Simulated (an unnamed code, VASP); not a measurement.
# One calculation of P, two programs

The input INCAR:

```
SYSTEM = P
PREC = Accurate ; ENCUT = 600
EDIFF = 1E-7 ; ISMEAR = -1
SIGMA = 0.1 ; LREAL = .FALSE.
LASPH = .TRUE. ; NELM = 100
ALGO = Normal ; ISIF = 3
LWAVE = .FALSE. ; LCHARG = .FALSE.
GGA = PE ; IBRION = 2
NSW = 80 ; EDIFFG = -0.01
```

KPOINTS

```
regular mesh
0
G
  13 13 4
  0 0 0
```

POSCAR

```
P
1.0
    2.7818573800      0.0000000000      0.0000000000
   -1.3909286900      2.4091591608      0.0000000000
    0.0000000000      0.0000000000      9.0855462031
P
4
Direct
    0.0000000000      0.0000000000      0.0000000000
    0.0000000000      0.0000000000      0.5000000000
    0.3333333333      0.6666666667      0.2500000000
    0.6666666667      0.3333333333      0.7500000000
```

Input for the unnamed code:

```yaml
crystal:
  lattice:
    - [2.78185738, 0.0, 0.0]
    - [-1.39092869, 2.4091591608, 0.0]
    - [0.0, 0.0, 9.0855462031]
  atoms:
    - { symbol: P, position: [0.0, 0.0, 0.0] }
    - { symbol: P, position: [0.0, 0.0, 0.5] }
    - { symbol: P, position: [0.3333333333, 0.6666666667, 0.25] }
    - { symbol: P, position: [0.6666666667, 0.3333333333, 0.75] }
hamiltonian:
  xc: pbe
  pseudopotentials:
    kind: paw
    paw:
      P: "pseudopotentials/P.paw"
basis:
  ecutwfc: 420
  fft_grid_basis: typed
kpoints:
  mp_grid: { grid: [13, 13, 4], shift: [0, 0, 0] }
magnetization:
  spin_polarized: false
scf:
  occupations: { method: fermi_dirac, width: 0.1 }
relax:
  max_steps: 60
  f_tol: 0.01
  cell: {}
```

Alike in both runs: task relaxation of cell and atoms; functional PBE; k mesh 13 × 13 × 4; occupations fermi-dirac, width 0.1 eV; no spin polarisation.

|  | VASP | unnamed code |
| --- | --- | --- |
| version | VASP 6.6.1 | unnamed code |
| potentials or method | VASP PAW PBE potentials, release 64 (P), cutoff 600 eV | plane waves (420 eV) with PAW, scalar-relativistic |
| valence electrons in the cell | 20 | 20 |

```csv
,VASP,unnamed code,unnamed code less VASP
relaxed volume (Å³/atom),14.71,14.72,+0.009
relaxed cell length with the largest relative difference (Å),2.630,2.631,+0.0010
```

Noted on VASP's run: too few bands were computed for a metal, which may touch its energy and stress.

Cost of the runs:

|  | unnamed code | VASP |
| --- | --- | --- |
| wall time | 42 s | not given |
| run on | 1 thread | 1 core |
| processor | Intel Xeon Platinum 8259CL (Skylake/Cascade Lake) | Intel Xeon 6975P-C (Granite Rapids) |
| launch command | `dft run input.yaml --threads 1 --pin off --max-ram 3584MiB --backend cpu --events-out ev --progress --plain --runs-dir out` | `mpirun -np 1 vasp_std > vasp.out` |

Each run was timed once on a host shared with other jobs, which can slow it. The unnamed code's time covers its whole relaxation, of 9 steps. The unnamed code was a development build.

Follow-up:

There is a warning in the output of the VASP run above:

```
Your highest band is occupied at some k-points! Unless you are
performing a calculation for an insulator or semiconductor, without
unoccupied bands, you have included TOO FEW BANDS!! Please increase
the parameter NBANDS in file INCAR to ensure that the highest band
is unoccupied at all k-points. It is always recommended to include
a few unoccupied bands to accelerate the convergence of
molecular-dynamics runs (even for insulators or semiconductors),
since the presence of unoccupied bands improves wavefunction
prediction and helps to suppress 'band-crossings'.
```

With 14 bands the highest one wasn't always empty. A run without an empty band can't tell whether further states should be occupied, and if they should, its results are off.

So the calculation was run again with this line in the INCAR, all else as before:

```
NBANDS = 20
```

The warning no longer appears.

|  | first run | second run |
| --- | --- | --- |
| relaxed volume per atom (Å³) | 14.71 | 14.71 |
| relaxed length of the first cell vector (Å) | 2.630 | 2.630 |

Here the values hardly move, which could only be known by checking.

Both runs used VASP 6.6.1, the later one in a build with local bug fixes.
